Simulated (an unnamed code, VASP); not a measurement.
**Cross-check of CsPbCl3 between VASP and the unnamed code**

One calculation is typed for both programs; each brings its own data sets. How far apart do they land? The cell is taken from a series of runs on this material, whose earlier steps may have relaxed, scaled, displaced or heated it; both programs get it as it stands.

Program: the unnamed code. Level of theory: plane waves, with VASP 6.6.1 beside it; dielectric response at PBEsol. Results are calculated unless marked as measured.

**1. The structure**

Symmetry: Pm-3m, No. 221, cubic system. The conventional cell has a = 5.605 Å, b = 5.605 Å, c = 5.605 Å, α = 90.00°, β = 90.00°, γ = 90.00°. Nearest to Cs lie 12 Cl at 3.96 Å. Nearest to Pb lie 6 Cl at 2.80 Å. Nearest to Cl lie 2 Pb at 2.80 Å and 4 Cs at 3.96 Å. Farther neighbours and most contacts between anions are not listed.

Coordinates:

```
Cs Pb Cl
1.0
     5.60500    0.00000    0.00000
     0.00000    5.60500    0.00000
     0.00000    0.00000    5.60500
Cs Pb Cl
1 1 3
Direct
  0.00000 0.00000 0.00000
  0.50000 0.50000 0.50000
  0.50000 0.50000 0.00000
  0.00000 0.50000 0.50000
  0.50000 0.00000 0.50000
```

**2. VASP: dielectric response, PBEsol**

The response to a field tests empty states and converges slowly with the mesh.

Lines of VASP's logs that name or quote its potential files are left out.

Contents of INCAR:

```
SYSTEM = CsPbCl3
PREC = Accurate
ENCUT = 400
EDIFF = 1E-08
NELM = 120
ISMEAR = 0
SIGMA = 0.01
LREAL = .FALSE.
ALGO = Normal
GGA = PS
NBANDS = 28
LORBIT = 11
LWAVE = .FALSE.
LCHARG = .FALSE.
ISIF = 2
LEPSILON = .TRUE.
LASPH = .TRUE.
GGA_COMPAT = .FALSE.
KPAR = 2
```

Contents of POSCAR:

```
CsPbCl3
1.0
    5.6050000000      0.0000000000      0.0000000000
    0.0000000000      5.6050000000      0.0000000000
    0.0000000000      0.0000000000      5.6050000000
Cs Pb Cl
1 1 3
Direct
    0.0000000000      0.0000000000      0.0000000000
    0.5000000000      0.5000000000      0.5000000000
    0.5000000000      0.5000000000      0.0000000000
    0.0000000000      0.5000000000      0.5000000000
    0.5000000000      0.0000000000      0.5000000000
```

Contents of KPOINTS:

```
Automatic mesh
0
Gamma
4 4 4
0 0 0
```

Potentials, in the order of the species: Cs_sv, Pb_d and Cl (PBE family, release 64).

The run is started by

```console
mpirun -np 2 vasp_std
```

Numbers of over 12 decimals in the logs are rounded to 6 here.

The program printed:

```text
[banner, memory and clock lines left out]
running    2 mpi-ranks, on    1 nodes
 distrk:  each k-point on    1 cores,    2 groups
 distr:  one band on    1 cores,    1 groups

 POSCAR found type information on POSCAR CsPbCl
 POSCAR found :  3 types and       5 ions
|                                                                             |
|               ----> ADVICE to this user running VASP <----                  |
|                                                                             |
|     You enforced a specific xc type in the INCAR file but a different       |
|     [... a line on the potential file left out ...]
|     I HOPE YOU KNOW WHAT YOU ARE DOING!                                     |
|                                                                             |

 LDA part: xc-table for (Slater+PW92), standard interpolation
 POSCAR, INCAR and KPOINTS ok, starting setup
 FFT: planning ... GRIDC
 FFT: planning ... GRID_SOFT
 FFT: planning ... GRID
 WAVECAR not read
 entering main loop
       N       E                     dE             d eps       ncg     rms          rms(c)
DAV:   1     0.376723406511E+03    0.37672E+03   -0.17087E+04   560   0.118E+03
DAV:   2     0.238536100358E+02   -0.35287E+03   -0.34170E+03   700   0.306E+02
DAV:   3    -0.173588512391E+02   -0.41212E+02   -0.40740E+02   672   0.113E+02
DAV:   4    -0.190295489516E+02   -0.16707E+01   -0.16672E+01   784   0.292E+01
DAV:   5    -0.190658551327E+02   -0.36306E-01   -0.36299E-01   724   0.350E+00    0.534E+00
DAV:   6    -0.183863787087E+02    0.67948E+00   -0.13430E+00   748   0.124E+01    0.334E+00
DAV:   7    -0.183522390919E+02    0.34140E-01   -0.51259E-01   836   0.434E+00    0.159E+00
DAV:   8    -0.183608215375E+02   -0.85824E-02   -0.68102E-02   808   0.216E+00    0.265E-01
DAV:   9    -0.183601099129E+02    0.71162E-03   -0.14762E-02   832   0.989E-01    0.122E-01
DAV:  10    -0.183605610729E+02   -0.45116E-03   -0.15573E-03   716   0.263E-01    0.387E-02
DAV:  11    -0.183606355288E+02   -0.74456E-04   -0.15875E-04   696   0.863E-02    0.118E-02
DAV:  12    -0.183606392867E+02   -0.37578E-05   -0.32238E-05   760   0.695E-02    0.582E-03
DAV:  13    -0.183606390963E+02    0.19034E-06   -0.26864E-06   764   0.126E-02    0.242E-03
DAV:  14    -0.183606392065E+02   -0.11023E-06   -0.57632E-07   672   0.867E-03    0.151E-03
DAV:  15    -0.183606391406E+02    0.65925E-07   -0.47168E-08   684   0.131E-03    0.240E-04
DAV:  16    -0.183606391294E+02    0.11205E-07   -0.15753E-08   548   0.828E-04    0.133E-04
DAV:  17    -0.183606391391E+02   -0.97134E-08   -0.20113E-09   412   0.418E-04
   1 F= -.18360639E+02 E0= -.18360639E+02  d E =-.170440E-53
 Linear response reoptimize wavefunctions to high precision
DAV:   1    -0.183606391432E+02   -0.40513E-08   -0.65480E-10   392   0.223E-04
DAV:   2    -0.183606391431E+02    0.11323E-09   -0.18501E-10   372   0.123E-04
DAV:   3    -0.183606391430E+02    0.83674E-10   -0.62575E-11   356   0.777E-05
 Linear response G [H, r] |phi>, progress :
  Direction:   1
       N       E                     dE             d eps       ncg     rms
RMM:   1    -0.191812092254E+03   -0.19181E+03    0.29453E+01  1003   0.120E+02
RMM:   2    -0.192305497762E+03   -0.49341E+00   -0.38044E+01   908   0.314E+01
RMM:   3    -0.192478199046E+03   -0.17270E+00   -0.37698E+00   937   0.100E+01
RMM:   4    -0.192439080420E+03    0.39119E-01   -0.78966E-01   974   0.415E+00
RMM:   5    -0.192434309197E+03    0.47712E-02   -0.82740E-02   964   0.138E+00
RMM:   6    -0.192433802872E+03    0.50632E-03   -0.14031E-02   972   0.537E-01
RMM:   7    -0.192433641057E+03    0.16182E-03   -0.27428E-03  1011   0.225E-01
RMM:   8    -0.192433637329E+03    0.37273E-05   -0.62941E-04  1017   0.990E-02
RMM:   9    -0.192433641982E+03   -0.46523E-05   -0.13015E-04  1019   0.443E-02
RMM:  10    -0.192433642798E+03   -0.81680E-06   -0.75827E-05  1002   0.211E-02
RMM:  11    -0.192433643312E+03   -0.51395E-06    0.20124E-04   961   0.120E-02
RMM:  12    -0.192433643330E+03   -0.17304E-07   -0.16502E-04   961   0.701E-03
RMM:  13    -0.192433643798E+03   -0.46885E-06    0.45899E-05   959   0.550E-03
RMM:  14    -0.192433643857E+03   -0.58846E-07   -0.25432E-04   974   0.483E-03
RMM:  15    -0.192433644150E+03   -0.29263E-06    0.34472E-05   966   0.455E-03
RMM:  16    -0.192433643967E+03    0.18275E-06   -0.23612E-04   954   0.438E-03
RMM:  17    -0.192433644215E+03   -0.24777E-06    0.98085E-05   954   0.433E-03
RMM:  18    -0.192433643888E+03    0.32710E-06   -0.26387E-04   949   0.431E-03
 Linear response G [H, r] |phi>, progress :
  Direction:   2
       N       E                     dE             d eps       ncg     rms
RMM:   1    -0.175820562899E+03   -0.17582E+03    0.18919E+02   997   0.123E+02
RMM:   2    -0.169738224134E+03    0.60823E+01   -0.33802E+01   924   0.319E+01
[...]
RMM:   5    -0.323983860848E+01   -0.48747E-04   -0.28249E-04   997   0.393E-02
RMM:   6    -0.323984348153E+01   -0.48730E-05   -0.13129E-05   980   0.155E-02
RMM:   7    -0.323984391640E+01   -0.43488E-06   -0.23491E-05   956   0.699E-03
RMM:   8    -0.323984396821E+01   -0.51810E-07   -0.11570E-06   895   0.347E-03
RMM:   9    -0.323984396149E+01    0.67206E-08   -0.14426E-06   817   0.205E-03
RMM:  10    -0.323984396220E+01   -0.71031E-09    0.23822E-06   772   0.115E-03
[...]
RMM:   2    -0.103861204080E+01   -0.40165E-01   -0.30753E-02   956   0.109E+00
RMM:   3    -0.103949705474E+01   -0.88501E-03   -0.29038E-03   976   0.286E-01
RMM:   4    -0.103955779609E+01   -0.60741E-04   -0.40282E-04   974   0.109E-01
RMM:   5    -0.103956387737E+01   -0.60813E-05   -0.97693E-05   986   0.493E-02
RMM:   6    -0.103956800560E+01   -0.41282E-05   -0.46015E-05   981   0.252E-02
RMM:   7    -0.103956821559E+01   -0.21000E-06   -0.11861E-05   984   0.130E-02
RMM:   8    -0.103956827632E+01   -0.60722E-07   -0.63518E-06   903   0.568E-03
RMM:   9    -0.103956844772E+01   -0.17141E-06   -0.10241E-06   861   0.305E-03
RMM:  10    -0.103956846312E+01   -0.15394E-07   -0.84506E-07   789   0.166E-03
RMM:  11    -0.103956846515E+01   -0.20293E-08   -0.51687E-07   739   0.107E-03
RMM:  12    -0.103956846727E+01   -0.21247E-08   -0.75360E-07   726   0.722E-04
RMM:  13    -0.103956846742E+01   -0.14840E-09   -0.85451E-08   709   0.530E-04
 change of polarisation eV/A/(eV/A) component  3 :    -0.039    -0.101     2.079
 dielectric tensor                  component  3 :    -0.040    -0.104     3.137
 Linear response to external field, progress :
  Direction:   1
       N       E                     dE             d eps       ncg     rms          rms(c)
RMM:   1    -0.198371217806E+01   -0.19837E+01   -0.10526E+01  1860   0.504E+00
RMM:   2    -0.206098629517E+01   -0.77274E-01   -0.74886E-02  1706   0.118E+00    0.251E+00
RMM:   3    -0.192415025481E+01    0.13684E+00   -0.24386E-01  1585   0.217E+00    0.127E+00
RMM:   4    -0.197194588152E+01   -0.47796E-01   -0.22300E-01  1740   0.197E+00    0.397E-01
RMM:   5    -0.200605599161E+01   -0.34110E-01   -0.10644E-02  1757   0.584E-01    0.893E-02
RMM:   6    -0.201498847113E+01   -0.89325E-02   -0.12110E-03  1743   0.230E-01    0.396E-02
RMM:   7    -0.201817020668E+01   -0.31817E-02   -0.68871E-04  1770   0.117E-01    0.282E-02
RMM:   8    -0.201751458567E+01    0.65562E-03   -0.17438E-04  1735   0.598E-02    0.811E-03
RMM:   9    -0.201742229827E+01    0.92287E-04   -0.67831E-05  1840   0.341E-02    0.966E-03
RMM:  10    -0.201750686654E+01   -0.84568E-04   -0.24618E-05  1735   0.152E-02    0.254E-03
RMM:  11    -0.201753926803E+01   -0.32401E-04    0.10442E-05  1827   0.695E-03    0.693E-04
RMM:  12    -0.201754044033E+01   -0.11723E-05   -0.20060E-06  1813   0.275E-03    0.184E-04
RMM:  13    -0.201754194956E+01   -0.15092E-05   -0.64138E-07  1730   0.121E-03    0.109E-04
RMM:  14    -0.201754176721E+01    0.18235E-06   -0.11159E-06  1694   0.697E-04    0.433E-05
RMM:  15    -0.201754021887E+01    0.15483E-05   -0.18269E-06  1582   0.504E-04    0.196E-05
RMM:  16    -0.201754020715E+01    0.11726E-07   -0.12229E-06  1450   0.422E-04    0.470E-06
 change of polarisation eV/A/(eV/A) component  1 :     3.765    -0.078    -0.078
 dielectric tensor                  component  1 :     4.869    -0.080    -0.080
 Linear response to external field, progress :
  Direction:   2
       N       E                     dE             d eps       ncg     rms          rms(c)
RMM:   1    -0.198354426481E+01   -0.19835E+01   -0.10524E+01  1857   0.504E+00
RMM:   2    -0.206061825292E+01   -0.77074E-01   -0.61093E-02  1704   0.118E+00    0.251E+00
RMM:   3    -0.192375101510E+01    0.13687E+00   -0.24295E-01  1583   0.217E+00    0.127E+00
RMM:   4    -0.197188734708E+01   -0.48136E-01   -0.22499E-01  1741   0.197E+00    0.398E-01
RMM:   5    -0.200592229132E+01   -0.34035E-01   -0.10884E-02  1755   0.587E-01    0.907E-02
RMM:   6    -0.201492890534E+01   -0.90066E-02   -0.12306E-03  1741   0.232E-01    0.397E-02
RMM:   7    -0.201808382866E+01   -0.31549E-02   -0.70778E-04  1761   0.118E-01    0.282E-02
RMM:   8    -0.201746282654E+01    0.62100E-03   -0.12189E-04  1730   0.603E-02    0.825E-03
RMM:   9    -0.201734792048E+01    0.11491E-03   -0.89553E-05  1845   0.353E-02    0.101E-02
RMM:  10    -0.201744137073E+01   -0.93450E-04   -0.38382E-05  1733   0.156E-02    0.268E-03
RMM:  11    -0.201747033845E+01   -0.28968E-04   -0.68718E-06  1830   0.718E-03    0.797E-04
RMM:  12    -0.201747472501E+01   -0.43866E-05   -0.32442E-05  1806   0.293E-03    0.126E-04
RMM:  13    -0.201747707944E+01   -0.23544E-05    0.52895E-06  1756   0.125E-03    0.116E-04
RMM:  14    -0.201747691234E+01    0.16710E-06    0.60734E-06  1662   0.711E-04    0.627E-05
RMM:  15    -0.201747557734E+01    0.13350E-05    0.55828E-06  1601   0.517E-04    0.214E-05
RMM:  16    -0.201747523534E+01    0.34200E-06    0.57700E-06  1534   0.437E-04    0.410E-06
 change of polarisation eV/A/(eV/A) component  2 :    -0.078     3.765    -0.078
 dielectric tensor                  component  2 :    -0.080     4.869    -0.080
 Linear response to external field, progress :
  Direction:   3
       N       E                     dE             d eps       ncg     rms          rms(c)
RMM:   1    -0.198400581428E+01   -0.19840E+01   -0.10529E+01  1856   0.503E+00
RMM:   2    -0.206057440103E+01   -0.76569E-01   -0.61607E-02  1707   0.118E+00    0.251E+00
RMM:   3    -0.192393007215E+01    0.13664E+00   -0.24375E-01  1585   0.216E+00    0.127E+00
RMM:   4    -0.197179770068E+01   -0.47868E-01   -0.22306E-01  1734   0.196E+00    0.397E-01
RMM:   5    -0.200619931209E+01   -0.34402E-01   -0.10887E-02  1756   0.579E-01    0.878E-02
RMM:   6    -0.201492473117E+01   -0.87254E-02   -0.12069E-03  1737   0.228E-01    0.388E-02
RMM:   7    -0.201800926290E+01   -0.30845E-02   -0.61142E-04  1758   0.110E-01    0.247E-02
RMM:   8    -0.201743863497E+01    0.57063E-03   -0.98838E-05  1720   0.548E-02    0.760E-03
RMM:   9    -0.201733156686E+01    0.10707E-03   -0.10155E-04  1843   0.345E-02    0.109E-02
RMM:  10    -0.201744567363E+01   -0.11411E-03   -0.20022E-05  1705   0.159E-02    0.262E-03
RMM:  11    -0.201746945687E+01   -0.23783E-04    0.74548E-06  1850   0.792E-03    0.797E-04
RMM:  12    -0.201747424103E+01   -0.47842E-05    0.30220E-06  1792   0.288E-03    0.110E-04
RMM:  13    -0.201747711194E+01   -0.28709E-05   -0.97670E-07  1806   0.122E-03    0.141E-04
RMM:  14    -0.201747616324E+01    0.94870E-06   -0.10303E-06  1670   0.696E-04    0.662E-05
RMM:  15    -0.201747520309E+01    0.96015E-06   -0.99042E-07  1622   0.529E-04    0.224E-05
RMM:  16    -0.201747485837E+01    0.34472E-06   -0.11424E-06  1599   0.432E-04    0.647E-06
 change of polarisation eV/A/(eV/A) component  3 :    -0.038    -0.119     3.765
 dielectric tensor                  component  3 :    -0.039    -0.122     4.869
 Born effective charges drift removed
```

Hardware: 2 MPI ranks of Intel Xeon 6975P-C (Granite Rapids), shared host.

From OUTCAR (step 2):

```text
ion  position               nearest neighbor table
   1  0.000  0.000  0.000-
   2  0.500  0.500  0.500-   3 2.80   4 2.80   5 2.80   3 2.80   5 2.80   4 2.80
   3  0.500  0.500  0.000-   2 2.80   2 2.80
   4  0.000  0.500  0.500-   2 2.80   2 2.80
   5  0.500  0.000  0.500-   2 2.80   2 2.80

  LATTYP: Found a simple cubic cell.
 ALAT       =     5.6050000000

 Subroutine GETGRP returns: Found 48 space group operations
 (whereof 48 operations were pure point group operations)

The static configuration has the point symmetry O_h .

 Found     10 irreducible k-points:

   k-points           NKPTS =     10   k-points in BZ     NKDIM =     10   number of bands    NBANDS=     28

   dimension x,y,z NGX =    40 NGY =   40 NGZ =   40
   dimension x,y,z NGXF=    80 NGYF=   80 NGZF=   80

   ENCUT  =  400.0 eV  29.40 Ry    5.42 a.u.   9.14  9.14  9.14*2*pi/ulx,y,z

   NELECT =      44.0000    total number of electrons

 k-points in reciprocal lattice and weights: Automatic mesh
   0.00000000  0.00000000  0.00000000       0.016
   0.25000000  0.00000000  0.00000000       0.094
   0.50000000  0.00000000  0.00000000       0.047
   0.25000000  0.25000000  0.00000000       0.188
   0.50000000  0.25000000  0.00000000       0.188
   0.50000000  0.50000000  0.00000000       0.047
   0.25000000  0.25000000  0.25000000       0.125
   0.50000000  0.25000000  0.25000000       0.188
   0.50000000  0.50000000  0.25000000       0.094
   0.50000000  0.50000000  0.50000000       0.016

 average (electrostatic) potential at core
       1 -49.1177       2 -95.1161       3 -93.5726       4 -93.5726       5 -93.5726

  Total        0.2724317      0.2724317      0.2724317     -0.0000000      0.0000000     -0.0000000
  in kB        2.4787992      2.4787992      2.4787992     -0.0000000      0.0000000     -0.0000000
  external PRESSURE =       2.4787992 kB  Pullay stress =       0.0000000 kB

  energy-cutoff  :      400.00
  volume of cell :      176.09
      direct lattice vectors                 reciprocal lattice vectors
     5.605000000  0.000000000  0.000000000     0.178412132  0.000000000  0.000000000
     0.000000000  5.605000000  0.000000000     0.000000000  0.178412132  0.000000000
     0.000000000  0.000000000  5.605000000     0.000000000  0.000000000  0.178412132

 POSITION                                       TOTAL-FORCE (eV/Angst)
 -----------------------------------------------------------------------------------
      0.00000      0.00000      0.00000         0.000000      0.000000      0.000000
      2.80250      2.80250      2.80250         0.000000      0.000000      0.000000
      2.80250      2.80250      0.00000         0.000000      0.000000      0.000000
      0.00000      2.80250      2.80250         0.000000      0.000000      0.000000
      2.80250      0.00000      2.80250         0.000000      0.000000      0.000000
 -----------------------------------------------------------------------------------
    total drift:                               -0.000000      0.000000     -0.000000

 MACROSCOPIC STATIC DIELECTRIC TENSOR (including local field effects in DFT)
 ------------------------------------------------------
           4.868907    -0.000000    -0.000000
           0.000000     4.868907    -0.000000
           0.000000    -0.000000     4.868907
 ------------------------------------------------------

 PIEZOELECTRIC TENSOR (including local field effects)  for field in x, y, z        (C/m^2)
          XX          YY          ZZ          XY          YZ          ZX
  --------------------------------------------------------------------------------
  x     0.00000     0.00000     0.00000     0.00000     0.00000     0.00000
  y     0.00000     0.00000     0.00000     0.00000     0.00000     0.00000
  z     0.00000     0.00000     0.00000     0.00000     0.00000     0.00000

 BORN EFFECTIVE CHARGES (including local field effects) (in |e|, cummulative output)
 ---------------------------------------------------------------------------------
 ion    1
    1     1.44548     0.00000    -0.00000
    2     0.00000     1.44548    -0.00000
    3    -0.00000    -0.00000     1.44548
 ion    2
    1     4.03050     0.00000    -0.00000
    2    -0.00000     4.03050    -0.00000
    3     0.00000    -0.00000     4.03050
 ion    3
    1    -0.47572     0.00000    -0.00000
    2    -0.00000    -0.47572    -0.00000
    3    -0.00000    -0.00000    -4.52455
 ion    4
    1    -4.52455    -0.00000    -0.00000
    2    -0.00000    -0.47572    -0.00000
    3    -0.00000     0.00000    -0.47572
 ion    5
    1    -0.47572    -0.00000    -0.00000
    2     0.00000    -4.52455     0.00000
    3    -0.00000     0.00000    -0.47572
```

**Going back: too coarse a k mesh for the dielectric tensor**

The dielectric tensor of VASP's dielectric run in step 2 comes from a 4×4×4 mesh. It converges far more slowly with the k mesh than the energy does, because the transitions with the least energy weigh most and often lie in a small part of the zone. VASP doesn't warn of that, so only denser meshes can show it.

The rerun has a denser mesh.

KPOINTS:

```
Automatic mesh
0
Gamma
16 16 16
0 0 0
```

Before and after:

| run | k mesh | ε∞ xx | Born charge xx of the first Cs (e) | Born charge xx of the first Cl (e) | Born charge zz of the first Cl (e) |
| --- | --- | --- | --- | --- | --- |
| first run | 4×4×4 | 4.869 | 1.445 | -0.476 | -4.525 |
| the same again | 4×4×4 | 4.869 | 1.445 | -0.476 | -4.525 |
| test | 6×6×6 | 4.271 | 1.344 | -0.676 | -3.969 |
| test | 8×8×8 | 4.130 | 1.327 | -0.711 | -3.873 |
| test | 12×12×12 | 4.087 | 1.323 | -0.720 | -3.852 |
| rerun | 16×16×16 | 4.084 | 1.323 | -0.720 | -3.851 |

The last two rows agree within 0.003 in ε∞ and 0.001 e, so these results are converged in this setting to about that. The first run was on 2 MPI ranks of Intel Xeon 6975P-C (Granite Rapids), shared host. The new runs used another build of VASP 6.6.1, on 8 MPI ranks of AMD EPYC (Zen 3) in a virtual machine, shared host.

ε∞ xx goes from 4.869 to 4.084 (-16.1 %), the Born charge xx of the first Cs goes from 1.445 to 1.323 e (-8.5 %) and the Born charge xx of the first Cl goes from -0.476 to -0.720 e (+51.4 %). The new values replace the first ones. The other numbers above are still those of the first settings.

(Part 1 of 2 ends here.)

[Lines on the potential files, build, host, timing and source positions are cut from VASP's logs without a mark.]

[Logs are printed without paths, hosts, clocks, repeated set-up lines and the standing remarks that a program may print on its own settings, such as how far it seeks lower states.]

[Hosts, paths, dates, database ids (printed as entryN), source tags and the programs' standing remarks are cut or masked in the printed files.]
